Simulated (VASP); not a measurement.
# MnO (Manganosite): structure and properties in VASP, part 3 of 11

What structure does MnO (Manganosite) take at this level, and what are its properties? The start is a cell from a database of measured crystal structures.

VASP 6.6.1, plane waves and PAW; the level of theory is named at each step.

So far, gap on the k-mesh (eV): step 2 (magnetic order: ferromagnetic) 0.483; step 3 (magnetic order: antiferromagnetic, q = (0, 0, 1/2)) 1.85.

### 4. Magnetic order: antiferromagnetic, q = (1/2, 1/2, 0)

Level of this step: LDA, DFT+U (Mn d 5 eV), spin-polarised from an antiferromagnetic start; plane waves and PAW (Mn_pv, O) (VASP).

Next, a pattern with opposite moments, which needs a doubled cell; q is given in the reciprocal vectors of the primitive cell.

Input file INCAR:

```
SYSTEM = MnO
PREC = Accurate
ENCUT = 520
EDIFF = 1E-06
NELM = 100
ISMEAR = 0
SIGMA = 0.05
LREAL = .FALSE.
ALGO = Normal
GGA = CA
NBANDS = 27
ISPIN = 2
MAGMOM = 4 -4 0 0
LDAU = .TRUE.
LDAUTYPE = 2
LDAUL = 2 -1
LDAUU = 5 0
LDAUJ = 0 0
LDAUPRINT = 1
LASPH = .TRUE.
LMAXMIX = 4
LORBIT = 11
LWAVE = .FALSE.
LCHARG = .FALSE.
KPAR = 4
ISIF = 2
```

Input file POSCAR:

```
MnO
1.0
    2.2230000000      2.2230000000      0.0000000000
   -2.2230000000      2.2230000000      0.0000000000
    0.0000000000      0.0000000000      4.4460000000
Mn O
2 2
Direct
    0.0000000000      0.0000000000      0.0000000000
    0.5000000000      0.5000000000      0.5000000000
    0.0000000000      0.0000000000      0.5000000000
    0.5000000000      0.5000000000      0.0000000000
```

Input file KPOINTS:

```
Automatic mesh
0
Gamma
7 7 5
0 0 0
```

Potentials, in the order of the species: Mn_pv and O (LDA family, release 64).

On the command line:

```bash
$ mpirun -np 4 vasp_std
```

Output:

```text
[... set-up lines as in an earlier step ...]
 entering main loop
       N       E                     dE             d eps       ncg     rms          rms(c)
DAV:   1     0.452387647123E+03    0.45239E+03   -0.21655E+04  3288   0.172E+03
DAV:   2     0.689608455400E+01   -0.44549E+03   -0.42641E+03  3321   0.490E+02
DAV:   3    -0.320314519199E+02   -0.38928E+02   -0.38136E+02  3567   0.151E+02
DAV:   4    -0.329368562753E+02   -0.90540E+00   -0.90027E+00  3549   0.241E+01
DAV:   5    -0.329470845800E+02   -0.10228E-01   -0.10223E-01  3495   0.280E+00    0.206E+01
DAV:   6    -0.318265222768E+02    0.11206E+01   -0.32230E+01  3624   0.535E+01    0.215E+01
DAV:   7    -0.326914870683E+02   -0.86496E+00   -0.34148E+00  3368   0.233E+01    0.124E+01
DAV:   8    -0.326392430947E+02    0.52244E-01   -0.69541E-01  3605   0.596E+00    0.853E+00
DAV:   9    -0.326581006571E+02   -0.18858E-01   -0.95075E-02  3420   0.346E+00    0.110E+00
DAV:  10    -0.326536395081E+02    0.44611E-02   -0.29386E-02  3938   0.191E+00    0.255E-01
DAV:  11    -0.326545852489E+02   -0.94574E-03   -0.42718E-03  3432   0.523E-01    0.138E-01
DAV:  12    -0.326546338305E+02   -0.48582E-04   -0.16751E-04  3561   0.187E-01    0.502E-02
DAV:  13    -0.326546202888E+02    0.13542E-04   -0.71915E-05  3411   0.828E-02    0.406E-02
DAV:  14    -0.326546206383E+02   -0.34955E-06   -0.23376E-06  2995   0.159E-02
   1 F= -.32654621E+02 E0= -.32654621E+02  d E =-.145863E-27  mag=     0.0000
```

Run time: 16 s. Hardware: 4 MPI ranks of Intel Xeon Platinum 8375C at 2.90GHz (Ice Lake), shared host; peak memory 0.69 GiB; 60 s of CPU time.

Parts of OUTCAR (step 4):

```text
  LATTYP: Found a simple tetragonal cell.
 ALAT       =     3.1437967492
 C/A-ratio  =     1.4142135624

 Subroutine GETGRP returns: Found 16 space group operations
 (whereof 16 operations were pure point group operations)

The static configuration has the point symmetry D_4h.

 Found     30 irreducible k-points:

   k-points           NKPTS =     30   k-points in BZ     NKDIM =     30   number of bands    NBANDS=     27

   dimension x,y,z NGX =    24 NGY =   24 NGZ =   36
   dimension x,y,z NGXF=    48 NGYF=   48 NGZF=   72

   ENCUT  =  520.0 eV  38.22 Ry    6.18 a.u.   5.85  5.85  8.27*2*pi/ulx,y,z

   NELECT =      38.0000    total number of electrons

atom =   1  type =  1  l = 2

 onsite density matrix

spin component  1

  0.9415 -0.0000  0.0000  0.0000 -0.0000
 -0.0000  0.9359 -0.0000  0.0000 -0.0000
  0.0000 -0.0000  0.9794 -0.0000  0.0000
  0.0000  0.0000 -0.0000  0.9359  0.0000
 -0.0000 -0.0000  0.0000  0.0000  0.9790

spin component  2

  0.0193  0.0000  0.0000  0.0000  0.0000
  0.0000  0.0212  0.0000  0.0000  0.0000
  0.0000  0.0000  0.0717  0.0000 -0.0000
  0.0000  0.0000  0.0000  0.0212 -0.0000
  0.0000  0.0000 -0.0000 -0.0000  0.0733

 occupancies and eigenvectors

  o =  0.0193  v =  0.0000  0.0000  0.0000  0.0000  0.0000  1.0000 -0.0000 -0.0000 -0.0000 -0.0000      0.0000  0.0000  0.0000  0.0000  0.0000  0.0000  0.0000  0.0000  0.0000  0.0000
  o =  0.0212  v =  0.0000  0.0000  0.0000  0.0000  0.0000  0.0000  0.4456 -0.0000  0.8953  0.0000      0.0000  0.0000  0.0000  0.0000  0.0000  0.0000  0.0000  0.0000  0.0000  0.0000
  o =  0.0212  v =  0.0000  0.0000  0.0000  0.0000  0.0000 -0.0000 -0.8953 -0.0000  0.4456 -0.0000      0.0000  0.0000  0.0000  0.0000  0.0000  0.0000  0.0000  0.0000  0.0000  0.0000
  o =  0.0717  v =  0.0000  0.0000  0.0000  0.0000  0.0000  0.0000 -0.0000  1.0000  0.0000  0.0000      0.0000  0.0000  0.0000  0.0000  0.0000  0.0000  0.0000  0.0000  0.0000  0.0000
  o =  0.0733  v =  0.0000  0.0000  0.0000  0.0000  0.0000 -0.0000 -0.0000  0.0000  0.0000 -1.0000      0.0000  0.0000  0.0000  0.0000  0.0000  0.0000  0.0000  0.0000  0.0000  0.0000
  o =  0.9359  v =  0.0000 -0.5556  0.0000 -0.8314  0.0000  0.0000  0.0000  0.0000  0.0000  0.0000      0.0000  0.0000  0.0000  0.0000  0.0000  0.0000  0.0000  0.0000  0.0000  0.0000
  o =  0.9359  v =  0.0000 -0.8314  0.0000  0.5556  0.0000  0.0000  0.0000  0.0000  0.0000  0.0000      0.0000  0.0000  0.0000  0.0000  0.0000  0.0000  0.0000  0.0000  0.0000  0.0000
  o =  0.9415  v =  1.0000  0.0000  0.0000  0.0000  0.0000  0.0000  0.0000  0.0000  0.0000  0.0000      0.0000  0.0000  0.0000  0.0000  0.0000  0.0000  0.0000  0.0000  0.0000  0.0000
  o =  0.9790  v =  0.0000 -0.0000  0.0000  0.0000 -1.0000  0.0000  0.0000  0.0000  0.0000  0.0000      0.0000  0.0000  0.0000  0.0000  0.0000  0.0000  0.0000  0.0000  0.0000  0.0000
  o =  0.9794  v =  0.0000 -0.0000 -1.0000  0.0000 -0.0000  0.0000  0.0000  0.0000  0.0000  0.0000      0.0000  0.0000  0.0000  0.0000  0.0000  0.0000  0.0000  0.0000  0.0000  0.0000

atom =   2  type =  1  l = 2

 onsite density matrix

spin component  1

  0.0193 -0.0000  0.0000  0.0000 -0.0000
 -0.0000  0.0212  0.0000  0.0000  0.0000
  0.0000  0.0000  0.0717  0.0000 -0.0000
  0.0000  0.0000  0.0000  0.0212 -0.0000
 -0.0000  0.0000 -0.0000 -0.0000  0.0733

spin component  2

  0.9415  0.0000  0.0000  0.0000 -0.0000
  0.0000  0.9359 -0.0000  0.0000 -0.0000
  0.0000 -0.0000  0.9794 -0.0000 -0.0000
  0.0000  0.0000 -0.0000  0.9359  0.0000
 -0.0000 -0.0000 -0.0000  0.0000  0.9790

 occupancies and eigenvectors

  o =  0.0193  v =  1.0000  0.0000 -0.0000 -0.0000  0.0000  0.0000  0.0000  0.0000  0.0000  0.0000      0.0000  0.0000  0.0000  0.0000  0.0000  0.0000  0.0000  0.0000  0.0000  0.0000
  o =  0.0212  v = -0.0000  0.2271  0.0000 -0.9739  0.0000  0.0000  0.0000  0.0000  0.0000  0.0000      0.0000  0.0000  0.0000  0.0000  0.0000  0.0000  0.0000  0.0000  0.0000  0.0000
  o =  0.0212  v =  0.0000 -0.9739  0.0000 -0.2271  0.0000  0.0000  0.0000  0.0000  0.0000  0.0000      0.0000  0.0000  0.0000  0.0000  0.0000  0.0000  0.0000  0.0000  0.0000  0.0000
  o =  0.0717  v =  0.0000  0.0000  1.0000  0.0000  0.0000  0.0000  0.0000  0.0000  0.0000  0.0000      0.0000  0.0000  0.0000  0.0000  0.0000  0.0000  0.0000  0.0000  0.0000  0.0000
  o =  0.0733  v = -0.0000  0.0000 -0.0000  0.0000  1.0000  0.0000  0.0000  0.0000  0.0000  0.0000      0.0000  0.0000  0.0000  0.0000  0.0000  0.0000  0.0000  0.0000  0.0000  0.0000
  o =  0.9359  v =  0.0000  0.0000  0.0000  0.0000  0.0000  0.0000 -0.5226  0.0000 -0.8526  0.0000      0.0000  0.0000  0.0000  0.0000  0.0000  0.0000  0.0000  0.0000  0.0000  0.0000
  o =  0.9359  v =  0.0000  0.0000  0.0000  0.0000  0.0000  0.0000  0.8526 -0.0000 -0.5226  0.0000      0.0000  0.0000  0.0000  0.0000  0.0000  0.0000  0.0000  0.0000  0.0000  0.0000
  o =  0.9415  v =  0.0000  0.0000  0.0000  0.0000  0.0000  1.0000  0.0000  0.0000  0.0000  0.0000      0.0000  0.0000  0.0000  0.0000  0.0000  0.0000  0.0000  0.0000  0.0000  0.0000
  o =  0.9790  v =  0.0000  0.0000  0.0000  0.0000  0.0000  0.0000 -0.0000 -0.0000  0.0000  1.0000      0.0000  0.0000  0.0000  0.0000  0.0000  0.0000  0.0000  0.0000  0.0000  0.0000
  o =  0.9794  v =  0.0000  0.0000  0.0000  0.0000  0.0000  0.0000  0.0000  1.0000  0.0000  0.0000      0.0000  0.0000  0.0000  0.0000  0.0000  0.0000  0.0000  0.0000  0.0000  0.0000

 E-fermi :   6.6758

 spin component 1
 k-point     1 :       0.0000    0.0000    0.0000
  band No.  band energies     occupation
    ...
     15       2.9252      1.00000
     16       2.9252      1.00000
     17       3.9931      1.00000
     18       4.0022      1.00000
     19       4.0022      1.00000
     20       7.3761      0.00000
     21       8.7880      0.00000
     22      10.7867      0.00000
     23      10.7867      0.00000
     24      10.7930      0.00000
    ...

 k-point     2 :       0.1429    0.0000    0.0000
  band No.  band energies     occupation
    ...
     15       2.8769      1.00000
     16       3.3040      1.00000
     17       3.6839      1.00000
     18       4.0423      1.00000
     19       4.5053      1.00000
     20       8.2365      0.00000
     21       9.1924      0.00000
     22      10.6860      0.00000
     23      10.7993      0.00000
     24      10.9989      0.00000
    ...

 k-point     3 :       0.2857    0.0000    0.0000
  band No.  band energies     occupation
    ...
     15       2.6391      1.00000
     16       3.1455      1.00000
     17       3.8335      1.00000
     18       4.1426      1.00000
     19       5.5692      1.00000
     20       9.7482      0.00000
     21      10.0522      0.00000
     22      10.4852      0.00000
     23      10.8281      0.00000
     24      11.3327      0.00000
    ...

 k-point     4 :       0.4286    0.0000    0.0000
  band No.  band energies     occupation
    ...
     15       2.8437      1.00000
     16       2.9742      1.00000
     17       3.9876      1.00000
     18       4.2155      1.00000
     19       6.3003      1.00000
     20      10.3463      0.00000
     21      10.5854      0.00000
     22      10.8517      0.00000
     23      11.0600      0.00000
     24      12.0313      0.00000
    ...

  Total       -1.5101389     -1.5101389     -1.6725161      0.0000000     -0.0000000      0.0000000
  in kB      -55.0616346    -55.0616346    -60.9821177      0.0000000     -0.0000000      0.0000000
  external PRESSURE =     -57.0351290 kB  Pullay stress =       0.0000000 kB

  energy-cutoff  :      520.00
  volume of cell :       43.94
      direct lattice vectors                 reciprocal lattice vectors
     2.223000000  2.223000000  0.000000000     0.224921278  0.224921278  0.000000000
    -2.223000000  2.223000000  0.000000000    -0.224921278  0.224921278  0.000000000
     0.000000000  0.000000000  4.446000000     0.000000000  0.000000000  0.224921278

 POSITION                                       TOTAL-FORCE (eV/Angst)
 -----------------------------------------------------------------------------------
      0.00000      0.00000      0.00000         0.000000      0.000000      0.000000
      0.00000      2.22300      2.22300         0.000000      0.000000     -0.000000
      0.00000      0.00000      2.22300        -0.000000     -0.000000      0.000000
      0.00000      2.22300      0.00000        -0.000000     -0.000000     -0.000000
 -----------------------------------------------------------------------------------
    total drift:                                0.000000      0.000000     -0.000000

  FREE ENERGIE OF THE ION-ELECTRON SYSTEM (eV)
  ---------------------------------------------------
  free  energy   TOTEN  =       -32.6546206383 eV

  energy  without entropy=      -32.6546206383  energy(sigma->0) =      -32.65462064

 total charge
# of ion       s       p       d       tot
------------------------------------------
    1        0.216   6.190   4.958  11.365
    2        0.216   6.190   4.958  11.365
    3        1.542   3.433   0.000   4.975
    4        1.542   3.433   0.000   4.975
--------------------------------------------------
tot          3.516  19.247   9.916  32.680

 magnetization (x)
# of ion       s       p       d       tot
------------------------------------------
    1        0.026   0.026   4.554   4.607
    2       -0.026  -0.026  -4.554  -4.607
    3       -0.007  -0.045   0.000  -0.052
    4        0.007   0.045   0.000   0.052
--------------------------------------------------
tot         -0.000   0.000   0.000  -0.000

[... 6 further parts left out ...]
```

At this level the cell is under a tension of 5.7 GPa, so at these settings it is away from equilibrium.

Numbers from this step:

```yaml
electronic_steps: 14
irreducible_k_points: 30
symmetry_operations: 16
free_energy_toten: -32.65 eV
fermi_energy: 6.676 eV
pressure: -5.704 GPa
valence_top_at_k: 0.4286, 0, 0
gap_on_the_k_mesh: 1.076 eV
least_direct_gap_on_the_k_mesh: 3.374 eV
```

Spin moment in the PAW sphere by atom:

```csv
atom,spin moment in the PAW sphere (μB)
Mn1,4.61
Mn2,-4.61
O3,-0.05
O4,0.05
```

The energy lies -18.8 meV an atom from the first pattern. The run ends antiferromagnetic with a largest moment of 4.61 μB, and the mesh shows a gap of 1.08 eV.

### 5. The orders side by side

This step: collinear orders at LDA, DFT+U (Mn d 5 eV); plane waves and PAW (VASP 6.6.1).

This step runs nothing: it gathers the runs above.

Patterns, by row:

```
                               start  atoms  energy less that of the first (meV/atom)  largest site moment (μB)          end state
                       ferromagnetic      2                                         0                      4.62      ferromagnetic
  antiferromagnetic, q = (0, 0, 1/2)      4                                     -30.3                      4.57  antiferromagnetic
antiferromagnetic, q = (1/2, 1/2, 0)      4                                     -18.8                      4.61  antiferromagnetic
```

The session goes on in the lowest magnetic state found: antiferromagnetic, q = (0, 0, 1/2). The next one lies 11.5 meV an atom higher.

[end of part 3 of 11]

[Lines on the potential files, build, host, timing and source positions are cut from VASP's logs without a mark.]

[Logs are printed without paths, hosts, clocks, repeated set-up lines and the standing remarks that a program may print on its own settings, such as how far it seeks lower states.]

[Hosts, paths, dates, database ids (printed as entryN), source tags and the programs' standing remarks are cut or masked in the printed files.]

[In band tables of VASP the shares of atoms and orbitals are scaled to a sum of 1 inside the atoms' spheres.]
